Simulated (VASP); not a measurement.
# Quasiparticle energies of Bi2Te3 (Tellurobismuthite) in VASP, part 2 of 3

Wanted: how far GW moves the Kohn-Sham levels of Bi2Te3 (Tellurobismuthite). The cell has space group R-3m. The start is a cell from a database of measured crystal structures.

VASP 6.6.1, plane waves and PAW; the level of theory is named at each step.

So far. Step 2 (Ground state): The cell has a gap of 0.285 eV on mesh and path. Spin-orbit coupling is left out, which can shift or reorder these edges. Forces of up to 0.053 eV/Å remain in these settings. Step 3 (Empty bands, pseudo set GW light): WAVECAR now holds 856 bands for 52 electrons.

## 4. G0W0

This step: G0W0 on PBE; plane waves and PAW (Bi_d_GW, Te_GW) (VASP 6.6.1).

G0W0 keeps orbitals and screening fixed and shifts each of the lowest NBANDSGW levels once.

INCAR reads:

```
SYSTEM = Bi2Te3
PREC = Accurate
ENCUT = 300
ISMEAR = 0
SIGMA = 0.01
LREAL = .FALSE.
GGA = PE
NBANDS = 856
ALGO = EVGW0
NELMGW = 1
ENCUTGW = 170
NOMEGA = 48
PRECFOCK = Fast
NBANDSGW = 40
LWAVE = .FALSE.
LCHARG = .FALSE.
```

POSCAR reads:

```
Bi2Te3
1.0
    2.1930000000      1.2661291403     10.1656666667
   -2.1930000000      1.2661291403     10.1656666667
    0.0000000000     -2.5322582807     10.1656666667
Bi Te
2 3
Direct
    0.4000000000      0.4000000000      0.4000000000
    0.6000000000      0.6000000000      0.6000000000
    0.0000000000      0.0000000000      0.0000000000
    0.2095000000      0.2095000000      0.2095000000
    0.7905000000      0.7905000000      0.7905000000
```

KPOINTS reads:

```
Automatic mesh
0
Gamma
4 4 4
0 0 0
```

The projector-augmented-wave data sets are Bi_d_GW and Te_GW (PBE family, release 64).

Run with:

```bash
$ mpirun -np 8 vasp_std
```

What it wrote:

```text
[banner, memory and clock lines left out]
running    8 mpi-ranks, on    1 nodes
 distrk:  each k-point on    8 cores,    1 groups
 distr:  one band on    1 cores,    8 groups

 POSCAR found type information on POSCAR BiTe
 POSCAR found :  2 types and       5 ions
 [... a notice as in an earlier step ...]

|                                                                             |
|           W    W    AA    RRRRR   N    N  II  N    N   GGGG   !!!           |
|           W    W   A  A   R    R  NN   N  II  NN   N  G    G  !!!           |
|           W    W  A    A  R    R  N N  N  II  N N  N  G       !!!           |
|           W WW W  AAAAAA  RRRRR   N  N N  II  N  N N  G  GGG   !            |
|           WW  WW  A    A  R   R   N   NN  II  N   NN  G    G                |
|           W    W  A    A  R    R  N    N  II  N    N   GGGG   !!!           |
|                                                                             |
|     The default for ENCUTGWSOFT is different in this version of VASP.       |
|     please manually set ENCUTGWSOFT =170 in the INCAR file.                 |
|                                                                             |

 LDA part: xc-table for (Slater+PW92), standard interpolation
 found WAVECAR, reading the header
 POSCAR, INCAR and KPOINTS ok, starting setup
 FFT: planning ... GRIDC
 FFT: planning ... GRID_SOFT
 FFT: planning ... GRID
 reading WAVECAR
 the WAVECAR file was read successfully
 initial charge from wavefunction
 available memory per node:     79.68 GB, setting MAXMEM to     81596

 The Fermi energy was updated, please check that it is located mid-gap
 values below the HOMO (VB) or above the LUMO (CB) will cause erroneous energies
 E-fermi :   4.9651

 calculate exact exchange contribution
 the WAVEDER file was read successfully
|                                                                             |
|           W    W    AA    RRRRR   N    N  II  N    N   GGGG   !!!           |
|           W    W   A  A   R    R  NN   N  II  NN   N  G    G  !!!           |
|           W    W  A    A  R    R  N N  N  II  N N  N  G       !!!           |
|           W WW W  AAAAAA  RRRRR   N  N N  II  N  N N  G  GGG   !            |
|           WW  WW  A    A  R   R   N   NN  II  N   NN  G    G                |
|           W    W  A    A  R    R  N    N  II  N    N   GGGG   !!!           |
|                                                                             |
|     Automatic setting of frequency mesh for GW failed. Frequency mesh       |
|     properly not suitable for determining QP energies. Consider             |
|     increasing number of kpoints.                                           |
|                                                                             |

energies w=
    0.000    0.000    2.211    0.000    4.413    0.000    6.599    0.000
    8.761    0.000   10.894    0.000   12.994    0.000   15.058    0.000
   17.086    0.000   19.076    0.000   21.032    0.000   22.956    0.000
   24.852    0.000   26.724    0.000   28.577    0.000   30.418    0.000
   32.252    0.000   34.086    0.000   35.927    0.000   37.783    0.000
   39.661    0.000   41.573    0.000   43.526    0.000   45.533    0.000
   47.604    0.000   49.755    0.000   52.001    0.000   54.360    0.000
   56.852    0.000   59.504    0.000   62.345    0.000   65.409    0.000
   68.741    0.000   72.394    0.000   76.434    0.000   80.945    0.000
   86.035    0.000   91.844    0.000   98.559    0.000  106.433    0.000
  115.817    0.000  127.213    0.000  141.366    0.000  159.425    0.000
  183.266    0.000  216.164    0.000  264.412    0.000  341.811    0.000
 responsefunction array rank=     872
 LDA part: xc-table for (Slater+PW92), standard interpolation

 min. memory requirement per mpi rank   1207.8 MB, per node   9662.1 MB

 allocating   6 responsefunctions rank=   872
 shmem allocating  48 responsefunctions rank=   872
 response function shared by NCSHMEM nodes    1
 Doing            6  frequencies on each core in blocks of           48
NQ=   1    0.0000    0.0000    0.0000,
|.........|.........|.........|.........|.........|.........|.........|.........
 performed       3652000 updates of chi_q(r,r)
[... 28 lines left out ...]
 total number of BLAS operations     250460.48 Gflops
NQ=   9    0.5000    0.2500    0.2500,
|.........|.........|.........|.........|.........|.........|.........|.........
 performed      49166000 updates of chi_q(r,r)
 total number of BLAS operations     287063.23 Gflops
NQ=  10   -0.2500    0.2500    0.2500,
|.........|.........|.........|.........|.........|.........|.........|.........
 performed      55352000 updates of chi_q(r,r)
 total number of BLAS operations     323495.93 Gflops
NQ=  11    0.5000    0.5000    0.2500,
|.........|.........|.........|.........|.........|.........|.........|.........
 performed      61538000 updates of chi_q(r,r)
 total number of BLAS operations     359674.29 Gflops
NQ=  12   -0.2500    0.5000    0.2500,
|.........|.........|.........|.........|.........|.........|.........|.........
 performed      68272000 updates of chi_q(r,r)
 total number of BLAS operations     398049.72 Gflops
NQ=  13    0.5000    0.5000    0.5000,
|.........|.........|.........|.........|.........|.........|.........|.........
 performed      71924000 updates of chi_q(r,r)
 total number of BLAS operations     420064.64 Gflops
 resolving degeneracies of screened two electron integrals

 calculate QP shifts <psi_nk| G(iteration)W_0 |psi_nk>: iteration 1
 entering main loop
```

Wall time 69 min (8 MPI ranks of Intel Xeon 6975P-C (Granite Rapids), shared host); peak memory 9.8 GiB; 8.8 h of CPU time.

From OUTCAR (step 4):

```text
The static configuration has the point symmetry D_3d.

 Found     13 irreducible k-points:

   k-points           NKPTS =     13   k-points in BZ     NKDIM =     64   number of bands    NBANDS=    856

   NELECT =      52.0000    total number of electrons

 E-fermi :   4.9651

 QP shifts <psi_nk| G(iteration)W_0 |psi_nk>: iteration 1
 for sc-GW calculations column KS-energies equals QP-energies in previous step
 and V_xc(KS)=  KS-energies - (<T + V_ion + V_H > + <T+V_H+V_ion>^1  + <V_x>^1)
 k-point   1 :       0.0000    0.0000    0.0000
  band No.  KS-energies  QP-energies   sigma(KS)   V_xc(KS)     V^pw_x(r,r')   Z            occupation Imag(sigma)
    ...
     23       3.1095       2.2033     -11.8299     -10.7246     -12.6405       0.8199       2.0000       0.5583
     24       3.9562       3.1563     -11.6161     -10.6383     -12.0816       0.8181       2.0000       0.4376
     25       3.9562       3.1563     -11.6161     -10.6383     -12.0816       0.8181       2.0000       0.4376
     26       4.8224       4.2872     -11.5357     -10.8845     -11.1643       0.8219       2.0000       0.2298
     27       5.1079       5.3122      -9.8846     -10.1302      -7.3518       0.8319       0.0000      -0.3803
     28       5.4665       5.6568     -10.2401     -10.4702      -7.6165       0.8272       0.0000      -0.4315
     29       5.4665       5.6568     -10.2401     -10.4702      -7.6165       0.8272       0.0000      -0.4315
     30       6.7809       7.1557      -9.8002     -10.2519      -6.5203       0.8296       0.0000      -0.6183
    ...

 k-point   2 :       0.2500    0.0000    0.0000
  band No.  KS-energies  QP-energies   sigma(KS)   V_xc(KS)     V^pw_x(r,r')   Z            occupation Imag(sigma)
    ...
     23       2.7954       1.9806     -11.3080     -10.3198     -11.8790       0.8244       2.0000       0.5148
     24       3.8408       3.0288     -11.6939     -10.7013     -12.2282       0.8181       2.0000       0.4621
     25       3.9465       3.2747     -11.5145     -10.6956     -11.6419       0.8203       2.0000       0.3553
     26       4.2019       3.5319     -11.5990     -10.7831     -11.6700       0.8212       2.0000       0.3557
     27       5.8327       6.0632     -10.0505     -10.3286      -7.3416       0.8287       0.0000      -0.4470
     28       6.2396       6.5244     -10.3355     -10.6791      -7.4775       0.8286       0.0000      -0.4909
     29       6.2797       6.5612     -10.2784     -10.6185      -7.4008       0.8278       0.0000      -0.5141
     30       7.3284       7.7489     -10.1520     -10.6586      -6.8183       0.8301       0.0000      -0.6417
    ...

 k-point   3 :       0.5000    0.0000    0.0000
  band No.  KS-energies  QP-energies   sigma(KS)   V_xc(KS)     V^pw_x(r,r')   Z            occupation Imag(sigma)
    ...
     23       1.9080       0.8468     -11.5905     -10.2998     -12.7923       0.8221       2.0000       0.7085
     24       2.4072       1.4444     -11.0695      -9.8986     -12.0151       0.8223       2.0000       0.6293
     25       3.9066       3.1021     -11.6077     -10.6255     -12.0679       0.8191       2.0000       0.4379
     26       4.3120       3.6693     -11.5244     -10.7411     -11.4755       0.8205       2.0000       0.3161
     27       5.3896       5.6109      -9.8741     -10.1407      -7.2384       0.8300       0.0000      -0.4190
     28       5.8745       6.0913     -10.1327     -10.3945      -7.4539       0.8279       0.0000      -0.4529
     29       7.5650       7.9969     -10.2944     -10.8153      -6.9802       0.8290       0.0000      -0.6586
     30       7.5996       7.9669      -8.8693      -9.3099      -5.4349       0.8334       0.0000      -0.6762
    ...

[... 7 parts as in an earlier step ...]

[... 5 further parts left out ...]
```

This step gave:

```yaml
quasiparticle_gap_on_the_mesh: 1.025 eV
smallest_direct_quasiparticle_gap_on_the_mesh: 1.025 eV
gap_of_the_starting_orbitals_on_the_mesh: 0.2855 eV
```

GW takes the gap from 0.285 to 1.025 eV. Spin-orbit coupling is left out. The value holds for 856 bands, ENCUTGW = 170 eV and this mesh, and isn't shown to be converged in them. VASP warns that the automatic setting of its frequency mesh failed and advises more k points, so the value is in doubt.

## 5. Another starting point

This step: PBE; plane waves and PAW (Bi_sv_GW, Te_sv_GW) (VASP 6.6.1).

To see what the semicore shells do, the chain is made again with data sets that hold them, at their higher cutoff. A small SIGMA keeps every occupation at zero or full.

INCAR reads:

```
SYSTEM = Bi2Te3
PREC = Accurate
ENCUT = 400
EDIFF = 1E-08
NELM = 100
ISMEAR = 0
SIGMA = 0.01
LREAL = .FALSE.
ALGO = Normal
GGA = PE
NBANDS = 73
LORBIT = 11
LWAVE = .TRUE.
LCHARG = .FALSE.
KPAR = 8
```

POSCAR is that of step 4.

KPOINTS is that of step 4.

The projector-augmented-wave data sets are Bi_sv_GW and Te_sv_GW (PBE family, release 64).

Run with:

```bash
$ mpirun -np 8 vasp_std
```

What it wrote:

```text
[banner, memory and clock lines left out]
running    8 mpi-ranks, on    1 nodes
 distrk:  each k-point on    1 cores,    8 groups
 distr:  one band on    1 cores,    1 groups

 POSCAR found type information on POSCAR BiTe
 POSCAR found :  2 types and       5 ions
 [... a notice as in an earlier step ...]

 LDA part: xc-table for (Slater+PW92), standard interpolation
 POSCAR, INCAR and KPOINTS ok, starting setup
 FFT: planning ... GRIDC
 FFT: planning ... GRID_SOFT
 FFT: planning ... GRID
 WAVECAR not read
 entering main loop
       N       E                     dE             d eps       ncg     rms          rms(c)
DAV:   1     0.309076766438E+04    0.30908E+04   -0.73803E+04  2993   0.352E+03
DAV:   2     0.721847941775E+03   -0.23689E+04   -0.23111E+04  2117   0.136E+03
DAV:   3     0.591899217719E+02   -0.66266E+03   -0.65007E+03  2773   0.726E+02
DAV:   4    -0.130575768279E+02   -0.72247E+02   -0.71642E+02  2988   0.322E+02
DAV:   5    -0.179868807187E+02   -0.49293E+01   -0.49235E+01  3004   0.935E+01    0.603E+00
DAV:   6    -0.181264397202E+02   -0.13956E+00   -0.49276E+00  3372   0.264E+01    0.395E+00
DAV:   7    -0.181522555586E+02   -0.25816E-01   -0.44306E-01  3428   0.725E+00    0.192E+00
DAV:   8    -0.181600561270E+02   -0.78006E-02   -0.54713E-02  3236   0.309E+00    0.240E-01
DAV:   9    -0.181603431508E+02   -0.28702E-03   -0.71498E-03  3668   0.949E-01    0.942E-02
DAV:  10    -0.181604811664E+02   -0.13802E-03   -0.91309E-04  3020   0.386E-01    0.205E-02
DAV:  11    -0.181604932375E+02   -0.12071E-04   -0.12467E-04  3580   0.117E-01    0.941E-03
DAV:  12    -0.181604989777E+02   -0.57402E-05   -0.24410E-05  3196   0.445E-02    0.347E-03
DAV:  13    -0.181604996741E+02   -0.69640E-06   -0.44207E-06  3484   0.191E-02    0.116E-03
DAV:  14    -0.181604997548E+02   -0.80705E-07   -0.36825E-07  2820   0.781E-03    0.580E-04
DAV:  15    -0.181604998078E+02   -0.53085E-07   -0.58155E-08  2196   0.245E-03    0.164E-04
DAV:  16    -0.181604998297E+02   -0.21806E-07   -0.67463E-09  1324   0.181E-03    0.637E-05
DAV:  17    -0.181604998433E+02   -0.13686E-07   -0.50816E-09  1300   0.104E-03    0.292E-05
DAV:  18    -0.181604998469E+02   -0.35870E-08   -0.26425E-09  1300   0.104E-03
   1 F= -.18160500E+02 E0= -.18160500E+02  d E =-.542856E-17
 writing wavefunctions
```

The job ended after 2.1 min (8 MPI ranks; peak memory 6.1 GiB).

OUTCAR, selected parts (step 5):

```text
   k-points           NKPTS =     13   k-points in BZ     NKDIM =     13   number of bands    NBANDS=     73

   ENCUT  =  400.0 eV  29.40 Ry    5.42 a.u.  17.08 17.08 17.08*2*pi/ulx,y,z

   NELECT =     118.0000    total number of electrons

 E-fermi :   5.7683

 k-point     1 :       0.0000    0.0000    0.0000
  band No.  band energies     occupation
    ...
     55       4.0096      2.00000
     56       4.0096      2.00000
     57       4.8517      2.00000
     58       4.8517      2.00000
     59       5.7131      2.00000
     60       6.0102      0.00000
     61       6.3695      0.00000
     62       6.3695      0.00000
     63       7.6903      0.00000
     64       7.8305      0.00000
    ...

  Total       -0.3261666     -0.3261666     -0.6616470      0.0000000      0.0000000      0.0000000
  in kB       -3.0856479     -3.0856479     -6.2594070      0.0000000      0.0000000      0.0000000
  external PRESSURE =      -4.1435676 kB  Pullay stress =       0.0000000 kB

 POSITION                                       TOTAL-FORCE (eV/Angst)
 -----------------------------------------------------------------------------------
      0.00000     -0.00000     12.19880         0.000000     -0.000000      0.009923
      0.00000     -0.00000     18.29820         0.000000      0.000000     -0.009923
      0.00000      0.00000      0.00000         0.000000     -0.000000     -0.000000
      0.00000     -0.00000      6.38912         0.000000     -0.000000      0.059676
      0.00000     -0.00000     24.10788         0.000000      0.000000     -0.059676
 -----------------------------------------------------------------------------------
    total drift:                                0.000000      0.000000      0.000000

  FREE ENERGIE OF THE ION-ELECTRON SYSTEM (eV)
  ---------------------------------------------------
  free  energy   TOTEN  =       -18.1604998469 eV

  energy  without entropy=      -18.1604998469  energy(sigma->0) =      -18.16049985

[... 3 parts as in an earlier step ...]

[... 12 further parts left out ...]
```

The gap is read on the k-mesh alone, so it is an upper bound where the band edges lie off the mesh.

This step gave:

```yaml
free_energy_toten: -18.16 eV
fermi_energy: 5.768 eV
pressure: -0.4144 GPa
gap_on_the_k_mesh: 0.2971 eV
least_direct_gap_on_the_k_mesh: 0.2971 eV
```

## 6. Empty bands, pseudo set GW sv

The empty bands are made again, for the run that follows.

INCAR reads:

```
SYSTEM = Bi2Te3
PREC = Accurate
ENCUT = 400
ISMEAR = 0
SIGMA = 0.01
LREAL = .FALSE.
GGA = PE
NBANDS = 856
ALGO = Exact
NELM = 1
LWAVE = .TRUE.
LCHARG = .FALSE.
LOPTICS = .TRUE.
NEDOS = 1000
CSHIFT = 0.1
```

POSCAR is that of step 5.

KPOINTS is that of step 5.

Run with:

```bash
$ mpirun -np 8 vasp_std
```

What it wrote:

```text
[banner, memory and clock lines left out]
running    8 mpi-ranks, on    1 nodes
[...]
[... a notice as in an earlier step ...]

 LDA part: xc-table for (Slater+PW92), standard interpolation
 found WAVECAR, reading the header
  number of bands has changed, file:    73 present:   856
  trying to continue reading WAVECAR, but it might fail
 POSCAR, INCAR and KPOINTS ok, starting setup
[...]
reading WAVECAR
 random initialization beyond band           73
 the WAVECAR file was read successfully
 initial charge from wavefunction
 entering main loop
       N       E                     dE             d eps       ncg     rms          rms(c)
DIA:   1    -0.181604998468E+02   -0.18160E+02    0.00000E+00     0   0.000E+00
   1 F= -.18160500E+02 E0= -.18160500E+02  d E =-.215290E-92
 writing wavefunctions
 optical routines
 imaginary and real dielectric function
 recalculating local potential from charge density
 direction            1
 direction            2
 direction            3
```

Elapsed: 2.3 min, on 8 MPI ranks; peak memory 5.2 GiB; 18 min of CPU time.

OUTCAR, selected parts (step 6):

```text
  Total       -0.3260836     -0.3260836     -0.6615909      0.0000000      0.0000000      0.0000000
  in kB       -3.0848622     -3.0848622     -6.2588763      0.0000000      0.0000000      0.0000000
  external PRESSURE =      -4.1428669 kB  Pullay stress =       0.0000000 kB

 POSITION                                       TOTAL-FORCE (eV/Angst)
 -----------------------------------------------------------------------------------
      0.00000     -0.00000     12.19880        -0.000000     -0.000000      0.009624
      0.00000     -0.00000     18.29820        -0.000000      0.000000     -0.009624
      0.00000      0.00000      0.00000         0.000000     -0.000000      0.000000
      0.00000     -0.00000      6.38912        -0.000000     -0.000000      0.059750
      0.00000     -0.00000     24.10788        -0.000000      0.000000     -0.059750
 -----------------------------------------------------------------------------------
    total drift:                                0.000000      0.000000      0.000000

  FREE ENERGIE OF THE ION-ELECTRON SYSTEM (eV)
  ---------------------------------------------------
  free  energy   TOTEN  =       -18.1604998468 eV

  energy  without entropy=      -18.1604998468  energy(sigma->0) =      -18.16049985

[... 2 parts as in an earlier step ...]

[... 1 further part left out ...]
[key lines of the parts left out:]
E-fermi :   5.8560
```

## Correction: the frequency grid was too coarse

One thing was left open. The log of the run of step 4 says:

```text
|     Automatic setting of frequency mesh for GW failed. Frequency mesh       |
|     properly not suitable for determining QP energies. Consider             |
|     increasing number of kpoints.                                           |
```

The input set NOMEGA = 48 and nothing else about the grid, which reaches 342 eV with a spacing of 2.13 eV near 10 eV. Its first step, 2.21 eV, is too large beside a starting gap of 0.29 eV. The warning suggests more k points, but the grid itself can be refined on the same mesh. A coarse grid also brings a wide broadening, because the default CSHIFT goes as OMEGAMAX/NOMEGA, and that shifts the quasiparticle levels.

The rerun takes more frequencies, sets the end of the grid's dense part (OMEGAMAX), and fixes CSHIFT so that grid and broadening can be tested one at a time. After a fresh ground state and empty bands, the GW step runs with these changes:

```diff
-NOMEGA = 48
+NOMEGA = 384
+MAXMEM = 1400
+OMEGAMAX = 30
+CSHIFT = 0.2
```

MAXMEM only caps each rank's memory. Started by `mpirun -np 8 vasp_std`, it gives these band edges in OUTCAR:

```text
 k-point   1 :       0.0000    0.0000    0.0000
  band No.  KS-energies  QP-energies   sigma(KS)   V_xc(KS)     V^pw_x(r,r')   Z            occupation Imag(sigma)
    ...
     26       4.8224       4.4695     -11.3577     -10.8845     -11.1643       0.7457       2.0000       0.0110
     27       5.1079       4.9954     -10.2779     -10.1302      -7.3518       0.7617       0.0000      -0.0456
```

The series that tests it:

| run | NOMEGA | OMEGAMAX (eV) | CSHIFT (eV) | spacing near 10 eV (eV) | grid warning | gap (eV) | wall time |
| --- | --- | --- | --- | --- | --- | --- | --- |
| first run | 48 | default | default | 2.13 | yes | 1.025 | 69 min |
| the same again | 48 | default | default | 2.13 | yes | 1.025 | 83 min |
| test | 192 | 30 | 0.4 | 0.12 | yes | 0.524 | 1.7 h |
| test | 192 | 30 | 0.2 | 0.12 | yes | 0.512 | 1.6 h |
| rerun | 384 | 30 | 0.2 | 0.11 | no | 0.526 | 2.1 h |

Doubling the grid from 192 to 384 points moves the gap by 14 meV, and the warning is gone. By the logs the larger grid is hardly any finer near 10 eV, so it doesn't test the spacing there. Halving the broadening from 0.4 to 0.2 eV moves it by 12 meV. Apart from that spacing, the frequency integration is now good to about 0.03 eV. The first run was on 8 MPI ranks of Intel Xeon 6975P-C (Granite Rapids), shared host. The new runs used another build of VASP 6.6.1, on 8 MPI ranks of AMD EPYC (Zen 3) in a virtual machine, shared host.

The quasiparticle gap on this mesh is 0.53 eV, not 1.02 eV: the first grid put it 0.50 eV (95 %) too high. The GW correction to the starting gap is +0.24 eV in place of +0.74 eV. Any other number above that rests on the quasiparticle levels is still that of the coarse grid. Convergence in the bands, the response cutoff and the k mesh is a separate matter, which this test doesn't settle.

(Continued in part 3 of 3.)

[Lines on the potential files, build, host, timing and source positions are cut from VASP's logs without a mark.]

[Logs are printed without paths, hosts, clocks, repeated set-up lines and the standing remarks that a program may print on its own settings, such as how far it seeks lower states.]

[Hosts, paths, dates, database ids (printed as entryN), source tags and the programs' standing remarks are cut or masked in the printed files.]

[Measured values are set beside computed ones only where the two were judged alike; some that the calculation misses by far are left out.]

[Pressures printed for these runs are not shown converged in the cutoff: they can be off by several GPa and have the wrong sign.]

[In band tables of VASP the shares of atoms and orbitals are scaled to a sum of 1 inside the atoms' spheres.]
